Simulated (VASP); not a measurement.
# Os: relaxation of cell and atoms with PBEsol

Os:

```
Os
1.0
     2.70474    0.00000    0.00000
    -1.35237    2.34237    0.00000
     0.00000    0.00000    8.83367
Os
4
Direct
  0.00000 0.00000 0.00000
  0.00000 0.00000 0.50000
  0.33333 0.66667 0.25000
  0.66667 0.33333 0.75000
```

```yaml
Program: VASP 6.6.1
Task: relaxation of cell and atoms
Functional: PBEsol
Potentials_or_basis: VASP PAW PBE potentials, release 64 (Os)
Cutoff: 600 eV
k_mesh: 13 × 13 × 4
Occupations: fermi-dirac, width 0.1 eV
Spin: no spin polarisation
Dipole_correction: no
Further_INCAR_settings: ALGO = Normal; EDIFF = 1e-06; IBRION = 2; EDIFFG = -0.01; NSW = 80; ISIF = 3
```

```yaml
Relaxed_volume: 13.97 Å³/atom
Relaxed_cell: a = 2.719 Å, b = 2.719 Å, c = 8.729 Å, α = 90.00°, β = 90.00°, γ = 120.00°
Space_group_after_relaxing_to_0.05_Å: P6_3/mmc (No. 194)
Energy_gained_by_relaxing: 5.1 meV/atom
Ionic_steps: 6
Pressure_after_relaxing: 0.0 GPa
```

Step by step:
```tsv
step	energy change (eV)	largest force (eV/Å)	pressure (GPa)	volume (Å³)
1	0.0000	0.0000	-0.74	55.97
2	0.0343	0.0000	4.34	55.41
3	-0.0201	0.0000	0.85	55.76
4	-0.0201	0.0000	0.89	55.76
5	-0.0160	0.0000	-3.19	56.29
6	-0.0204	0.0000	0.01	55.87
```

Final structure:
```
CELL_PARAMETERS angstrom
2.71863 0.00000 0.00000
-1.35931 2.35440 0.00000
0.00000 0.00000 8.72884
ATOMIC_POSITIONS crystal
Os 0.00000 0.00000 0.00000
Os 0.00000 0.00000 0.50000
Os 0.33333 0.66667 0.25000
Os 0.66667 0.33333 0.75000
```

Levels at points of the mesh, in eV from the Fermi level:
```tsv
k point	band 13	band 14	band 15	band 16	band 17	band 18	band 19	band 20
(0.00, 0.00, 0.00)	-2.65	-2.50	-2.50	-0.85	-0.85	-0.17	0.02	0.02
(0.00, 0.00, 0.50)	-2.86	-2.86	-2.03	-2.03	-0.32	-0.32	-0.32	-0.32
```

It took 5.3 min on 1 thread of AMD EPYC 7R13 Processor (Zen 3), on a shared host, peak memory 0.2 GiB.

Caveat: the bands computed are all filled at some k points, so no gap is given; the PAW data sets were made with another functional, which shifts forces and pressure a little; spin-orbit coupling is left out, which moves the levels of the heavy elements.

A second look at the settings:

There is a warning in the output of the VASP run above:

```
Your highest band is occupied at some k-points! Unless you are
performing a calculation for an insulator or semiconductor, without
unoccupied bands, you have included TOO FEW BANDS!! Please increase
the parameter NBANDS in file INCAR to ensure that the highest band
is unoccupied at all k-points. It is always recommended to include
a few unoccupied bands to accelerate the convergence of
molecular-dynamics runs (even for insulators or semiconductors),
since the presence of unoccupied bands improves wavefunction
prediction and helps to suppress 'band-crossings'.
```

With 20 bands the highest one wasn't always empty. A run without an empty band can't tell whether further states should be occupied, and if they should, its results are off.

So the calculation was run again with this line in the INCAR, all else as before:

```
NBANDS = 28
```

The warning no longer appears.

|  | first run | second run |
| --- | --- | --- |
| relaxed volume per atom (Å³) | 13.97 | 13.97 |
| relaxed length of the first cell vector (Å) | 2.719 | 2.719 |
| relaxed length of the third cell vector (Å) | 8.729 | 8.729 |

Here the values hardly move, which could only be known by checking.

Both runs used VASP 6.6.1, the later one in a build with local bug fixes. The second took 267 s on one core of an Intel Xeon 6975P-C, on a shared host.

Command line:

```sh
cat potpaw_PBE.64/Os/POTCAR > POTCAR
mpirun -np 1 vasp_std > vasp.out
```
